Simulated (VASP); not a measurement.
# EuSn3 (Pm-3m) in VASP: single point with LDA

Aim: the single point of EuSn3 with LDA.

Program: VASP 6.6.1. These are calculated values, not measurements. Logs are shortened: lines on timing, memory, paths and dates and some standing lists are left out, and cuts for length are marked.

## 1. The cell of the first run

It takes space group Pm-3m (No. 221, cubic). Conventional cell: a = 4.764 Å, b = 4.764 Å, c = 4.764 Å, α = 90.00°, β = 90.00°, γ = 90.00°. Within 4.4 Å of Eu (site symmetry m-3m) lie 12 Sn at 3.37 Å. Within 4.4 Å of Sn (site symmetry 4/mmm) lie 8 Sn at 3.37 Å and 4 Eu at 3.37 Å. Sn (site symmetry 4/mmm) has 4 Eu at 3.37 Å and 8 Sn at 3.37 Å within 4.4 Å.

## 2. Single point, LDA

Input file INCAR:

```
SYSTEM = EuSn3
PREC = Accurate
ENCUT = 520
EDIFF = 1E-6
ISMEAR = -1
SIGMA = 0.3
LREAL = .FALSE.
LASPH = .TRUE.
NELM = 80
ALGO = Normal
ISIF = 2
LWAVE = .FALSE.
LCHARG = .FALSE.
GGA = CA
NBANDS = 69
```

Input file KPOINTS:

```
Automatic mesh
0
G
  5 5 3
  0 0 0
```

Input file POSCAR:

```
EuSn3
1.0
    4.7644140000      0.0000000000      0.0000000000
    0.0000000000      4.7644140000      0.0000000000
    0.0000000000      0.0000000000      9.5288290000
Eu Sn
2 6
Direct
    0.0000000000      0.0000000000      0.0000000000
    0.0000000000      0.0000000000      0.5000000000
    0.0000000000      0.5000000000      0.2500000000
    0.5000000000      0.5000000000      0.0000000000
    0.5000000000      0.0000000000      0.2500000000
    0.0000000000      0.5000000000      0.7500000000
    0.5000000000      0.5000000000      0.5000000000
    0.5000000000      0.0000000000      0.7500000000
```

Potentials or basis: VASP PAW PBE potentials, release 64 (Eu, Sn_d).

Run with:

```sh
> cat potpaw_PBE.64/Eu/POTCAR potpaw_PBE.64/Sn_d/POTCAR > POTCAR
> mpirun -np 1 vasp_std > vasp.out
```

OUTCAR:

```text
SYSTEM = EuSn3
   PREC = Accurate
   ENCUT = 520
   EDIFF = 1E-6
   ISMEAR = -1
   LREAL = .FALSE.
   LASPH = .TRUE.
   NELM = 80
   ISIF = 2
   GGA = CA

 ion  position               nearest neighbor table
   1  0.000  0.000  0.000-   4 3.37   4 3.37   4 3.37   4 3.37   8 3.37   3 3.37   3 3.37   6 3.37
                             5 3.37   5 3.37   8 3.37   6 3.37
   2  0.000  0.000  0.500-   7 3.37   7 3.37   7 3.37   7 3.37   8 3.37   3 3.37   6 3.37   5 3.37
                             5 3.37   6 3.37   8 3.37   3 3.37
   3  0.000  0.500  0.250-   5 3.37   5 3.37   5 3.37   5 3.37   7 3.37   1 3.37   2 3.37   2 3.37
                             4 3.37   4 3.37   7 3.37   1 3.37
   4  0.500  0.500  0.000-   1 3.37   1 3.37   1 3.37   1 3.37   8 3.37   3 3.37   5 3.37   8 3.37
                             5 3.37   3 3.37   6 3.37   6 3.37
   5  0.500  0.000  0.250-   3 3.37   3 3.37   3 3.37   3 3.37   7 3.37   2 3.37   4 3.37   7 3.37
                             1 3.37   2 3.37   1 3.37   4 3.37
   6  0.000  0.500  0.750-   8 3.37   8 3.37   8 3.37   8 3.37   1 3.37   1 3.37   2 3.37   2 3.37
                             4 3.37   7 3.37   4 3.37   7 3.37
   7  0.500  0.500  0.500-   2 3.37   2 3.37   2 3.37   2 3.37   8 3.37   3 3.37   5 3.37   8 3.37
                             5 3.37   3 3.37   6 3.37   6 3.37
   8  0.500  0.000  0.750-   6 3.37   6 3.37   6 3.37   6 3.37   7 3.37   4 3.37   2 3.37   7 3.37
                             1 3.37   2 3.37   4 3.37   1 3.37

  LATTYP: Found a simple tetragonal cell.
 ALAT       =     4.7644140000
 C/A-ratio  =     2.0000002099

  Lattice vectors:

 A1 = (   4.7644140000,   0.0000000000,   0.0000000000)
 A2 = (   0.0000000000,   4.7644140000,   0.0000000000)
 A3 = (   0.0000000000,   0.0000000000,   9.5288290000)

Analysis of symmetry for initial positions (statically):
=====================================================================
 Subroutine PRICEL returns following result:

  LATTYP: Found a simple cubic cell.
 ALAT       =     4.7644140000

  Lattice vectors:

 A1 = (   4.7644140000,   0.0000000000,   0.0000000000)
 A2 = (   0.0000000000,   4.7644140000,   0.0000000000)
 A3 = (   0.0000000000,   0.0000000000,   4.7644145000)

   2 primitive cells build up your supercell.

 Routine SETGRP: Setting up the symmetry group for a
 simple tetragonal supercell.

 Subroutine GETGRP returns: Found 16 space group operations
 (whereof 16 operations were pure point group operations)
 out of a pool of 16 trial point group operations.

The static configuration has the point symmetry D_4h.

Analysis of symmetry for dynamics (positions and initial velocities):
=====================================================================
 Subroutine PRICEL returns following result:

  LATTYP: Found a simple cubic cell.
 ALAT       =     4.7644140000

  Lattice vectors:

 A1 = (   4.7644140000,   0.0000000000,   0.0000000000)
 A2 = (   0.0000000000,   4.7644140000,   0.0000000000)
 A3 = (   0.0000000000,   0.0000000000,   4.7644145000)

   2 primitive cells build up your supercell.

 Routine SETGRP: Setting up the symmetry group for a
 simple tetragonal supercell.

 Subroutine GETGRP returns: Found 16 space group operations
 (whereof 16 operations were pure point group operations)
 out of a pool of 16 trial point group operations.

The dynamic configuration has the point symmetry D_4h.

 Subroutine INISYM returns: Found 16 space group operations
 (whereof 16 operations are pure point group operations),
 and found     2 'primitive' translations

----------------------------------------------------------------------------------------

                                     Primitive cell

  volume of cell :     108.1505

  direct lattice vectors                    reciprocal lattice vectors
     4.764414000  0.000000000  0.000000000     0.209889401  0.000000000  0.000000000
     0.000000000  4.764414000  0.000000000     0.000000000  0.209889401  0.000000000
     0.000000000  0.000000000  4.764414500     0.000000000  0.000000000  0.209889379

  length of vectors
     4.764414000  4.764414000  4.764414500     0.209889401  0.209889401  0.209889379

  position of ions in fractional coordinates (direct lattice)
     0.000000000  0.000000000  0.000000000
     0.000000000  0.500000000  0.500000000
     0.500000000  0.500000000  0.000000000
     0.500000000  0.000000000  0.500000000

  ion indices of the primitive-cell ions
   primitive index   ion index
                 1           1
                 2           3
                 3           4
                 4           5

----------------------------------------------------------------------------------------

 KPOINTS: Automatic mesh

Automatic generation of k-mesh.
 Grid dimensions read from file:
 generate k-points for:    5    5    3

 Generating k-lattice:

  Cartesian coordinates                     Fractional coordinates (reciprocal lattice)
     0.041977880  0.000000000  0.000000000     0.200000000  0.000000000  0.000000000
     0.000000000  0.041977880  0.000000000     0.000000000  0.200000000  0.000000000
     0.000000000  0.000000000  0.034981563     0.000000000  0.000000000  0.333333333

  Length of vectors
     0.041977880  0.041977880  0.034981563

  Shift w.r.t. Gamma in fractional coordinates (k-lattice)
     0.000000000  0.000000000  0.000000000

 Subroutine IBZKPT returns following result:
 ===========================================

 Found     12 irreducible k-points:

 Following reciprocal coordinates:
            Coordinates               Weight
  0.000000  0.000000  0.000000      1.000000
  0.200000  0.000000  0.000000      4.000000
  0.400000  0.000000  0.000000      4.000000
  0.200000  0.200000  0.000000      4.000000
  0.400000  0.200000  0.000000      8.000000
  0.400000  0.400000  0.000000      4.000000
  0.000000  0.000000  0.333333      2.000000
  0.200000  0.000000  0.333333      8.000000
  0.400000  0.000000  0.333333      8.000000
  0.200000  0.200000  0.333333      8.000000
  0.400000  0.200000  0.333333     16.000000
  0.400000  0.400000  0.333333      8.000000
   k-points           NKPTS =     12   k-points in BZ     NKDIM =     12   number of bands    NBANDS=     69
   number of dos      NEDOS =    301   number of ions     NIONS =      8
   total plane-waves  NPLWV =  93312
   dimension x,y,z NGX =    36 NGY =   36 NGZ =   72
   dimension x,y,z NGXF=    72 NGYF=   72 NGZF=  144
   ions per type =               2   6
   NGX,Y,Z   is equivalent  to a cutoff of  12.56, 12.56, 12.56 a.u.
   NGXF,Y,Z  is equivalent  to a cutoff of  25.12, 25.12, 25.12 a.u.
 SYSTEM =  EuSn3
   PREC   = accura    normal or accurate (medium, high low for compatibility)
   ISTART =      0    job   : 0-new  1-cont  2-samecut
   ICHARG =      2    charge: 1-file 2-atom 10-const
   ISPIN  =      1    spin polarized calculation?
   LNONCOLLINEAR =      F non collinear calculations
   LSORBIT =      F    spin-orbit coupling
   LASPH  =      T    aspherical Exc in radial PAW
   ENCUT  =  520.0 eV  38.22 Ry    6.18 a.u.   8.86  8.86 17.72*2*pi/ulx,y,z
   NELM   =     80;   NELMIN=  2; NELMDL= -5     # of ELM steps
   EDIFF  = 0.1E-05   stopping-criterion for ELM
   LREAL  =      F    real-space projection
   EDIFFG = 0.1E-04   stopping-criterion for IOM
   NSW    =      0    number of steps for IOM
   IBRION =     -1    ionic relax: 0-MD 1-quasi-New 2-CG
   NFREE  =      0    steps in history (QN), initial steepest desc. (CG)
   ISIF   =      2    stress and relaxation
   ISYM   =      2    0-nonsym 1-usesym 2-fastsym
   POTIM  = 0.5000    time-step for ionic-motion
   TEBEG  =    0.0;   TEEND  =   0.0 temperature during run
   PSTRESS=    0.0 pullay stress
   NELECT =     118.0000    total number of electrons
   NUPDOWN=      -1.0000    fix difference up-down
   EMIN   =  10.00;   EMAX   =-10.00  energy-range for DOS
   EFERMI =   0.00;   METHOD = LEGACY
   ISMEAR =    -1;   SIGMA  =   0.30  broadening in eV -4-tet -1-fermi 0-gaus
   EFERMI_NEDOS =   21; number of points for ismear=-14 and -15
   IALGO  =     38    algorithm
   IMIX   =      4    mixing-type and parameters
     AMIX     =   0.40;   BMIX     =  1.00
     AMIX_MAG =   1.60;   BMIX_MAG =  1.00
  volume/ion in A,a.u.               =      27.04       182.46
  Fermi-wavevector in a.u.,A,eV,Ry     =   1.337671  2.527832 24.345773  1.789364
  Thomas-Fermi vector in A             =   2.466202
   LORBIT       =      0    0 simple, 1 ext, 2 COOP (PROOUT), +10 PAW based schemes
   GGA     = CA    functional components
   LHFCALC =     F    Hartree Fock is set to
   AEXX    =    0.0000 exact exchange contribution
   IVDW    =     0    specifies the selected vdW correction
   LEPSILON=     F    determine dielectric tensor
   LRPA    =     F    only Hartree local field effects (RPA)
 non-spin polarized calculation
  energy-cutoff  :      520.00
  volume of cell :      216.30
 maximum number of plane-waves:      5852
 NGX is ok and might be reduce to    36
   NGX = 17   NGY = 17   NGZ = 35

 number of electron     118.0000039 magnetization

 Free energy of the ion-electron system (eV)
  ---------------------------------------------------
  ext. energy  EPLUGINS =         0.00000000
  ---------------------------------------------------
  free energy    TOTEN  =       -46.70625783 eV

  energy without entropy =      -40.25186080  energy(sigma->0) =      -43.47905932

 E-fermi :   6.8049     XC(G=0): -10.7726

 val. band max:        6.8046706863   @ k =   0.2000   0.0000   0.0000
 cond. band min:       6.8053760123   @ k =   0.4000   0.2000   0.3333
 fundamental gap:      0.0007053259
 Fermi energy:         6.8049030331

 k-point     1 :       0.0000    0.0000    0.0000
  band No.  band energies     occupation
      1     -33.8224      2.00000
      2     -33.8215      2.00000
      3     -14.4468      2.00000
      4     -14.4468      2.00000
      5     -14.4464      2.00000
      6     -14.4462      2.00000
[... 61 lines left out ...]
     68       7.8608      0.05752
     69       8.7306      0.00325
[... 790 lines left out ...]
     68       8.8104      0.00250
     69       9.1592      0.00078

------------------------ aborting loop because EDIFF is reached ----------------------------------------

  FORCE on cell =-STRESS in cart. coord.  units (eV):
  Direction    XX          YY          ZZ          XY          YZ          ZX
  --------------------------------------------------------------------------------------
  -------------------------------------------------------------------------------------
  Total       -7.5846046     -7.5846046     -7.5196025      0.0000000      0.0000000      0.0000000
  in kB      -56.1804240    -56.1804240    -55.6989423      0.0000000      0.0000000      0.0000000
  external PRESSURE =     -56.0199301 kB  Pullay stress =       0.0000000 kB

 VOLUME and BASIS-vectors are now :
 -----------------------------------------------------------------------------
  energy-cutoff  :      520.00
  volume of cell :      216.30
      direct lattice vectors                 reciprocal lattice vectors
     4.764414000  0.000000000  0.000000000     0.209889401  0.000000000  0.000000000
     0.000000000  4.764414000  0.000000000     0.000000000  0.209889401  0.000000000
     0.000000000  0.000000000  9.528829000     0.000000000  0.000000000  0.104944689

 POSITION                                       TOTAL-FORCE (eV/Angst)
 -----------------------------------------------------------------------------------
      0.00000      0.00000      0.00000        -0.000000     -0.000000      0.000000
      0.00000      0.00000      4.76441        -0.000000     -0.000000      0.000000
      0.00000      2.38221      2.38221         0.000000      0.000000      0.000000
      2.38221      2.38221      0.00000         0.000000     -0.000000      0.000000
      2.38221      0.00000      2.38221         0.000000      0.000000      0.000000
      0.00000      2.38221      7.14662         0.000000      0.000000     -0.000000
      2.38221      2.38221      4.76441         0.000000     -0.000000      0.000000
      2.38221      0.00000      7.14662         0.000000      0.000000      0.000000
 -----------------------------------------------------------------------------------
    total drift:                                0.000000      0.000000      0.000000

  FREE ENERGIE OF THE ION-ELECTRON SYSTEM (eV)
  ---------------------------------------------------
  free  energy   TOTEN  =       -46.7062578319 eV

  energy  without entropy=      -40.2518607982  energy(sigma->0) =      -43.47905932
```

Run time: 16 min. Hardware: 1 thread of AMD EPYC 7R43 (Zen 3), shared host; peak memory 0.28 GiB.

What came out:

```yaml
Free_energy: -46.7063 eV
Pressure: -5.6 GPa
Band_gap_on_the_k_mesh: zero (bands 59 and 60 overlap by 0.04 eV)
```

Caveat: the highest band isn't always empty, so the run may have too few bands; the cell stands under tension; so wide a smearing shifts energies and pressures; the PAW data sets were made with another functional, which shifts forces and pressure a little; spin-orbit coupling is left out, which moves the levels of the heavy elements; semilocal functionals describe open f shells poorly, which spoils levels, moments and volumes. Spin polarisation is off, so any magnetic state and its effect on volume and gap are missing.

Refining the calculation:

The output of the VASP run above holds a warning:

```
Your highest band is occupied at some k-points! Unless you are
performing a calculation for an insulator or semiconductor, without
unoccupied bands, you have included TOO FEW BANDS!! Please increase
the parameter NBANDS in file INCAR to ensure that the highest band
is unoccupied at all k-points. It is always recommended to include
a few unoccupied bands to accelerate the convergence of
molecular-dynamics runs (even for insulators or semiconductors),
since the presence of unoccupied bands improves wavefunction
prediction and helps to suppress 'band-crossings'.
```

With 69 bands the highest one wasn't always empty. A run without an empty band can't tell whether further states should be occupied, and if they should, its results are off.

The run was repeated with this line in the INCAR, all else as before:

```
NBANDS = 97
```

The warning no longer appears.

|  | first run | second run |
| --- | --- | --- |
| energy per atom, σ → 0 (eV) | -5.4349 | -5.4328 |
| pressure (GPa) | -5.60 | -5.56 |

With the change the energy per atom rises by 0.0021 eV. As far as this setting goes, the second run's values are the better ones. The other settings and the input cell are as before, and weren't tested.

Both runs used VASP 6.6.1, the later one in a build with local bug fixes that don't change this comparison. The second took 17 min on one core of an Intel Xeon Platinum 8375C, on a shared host.
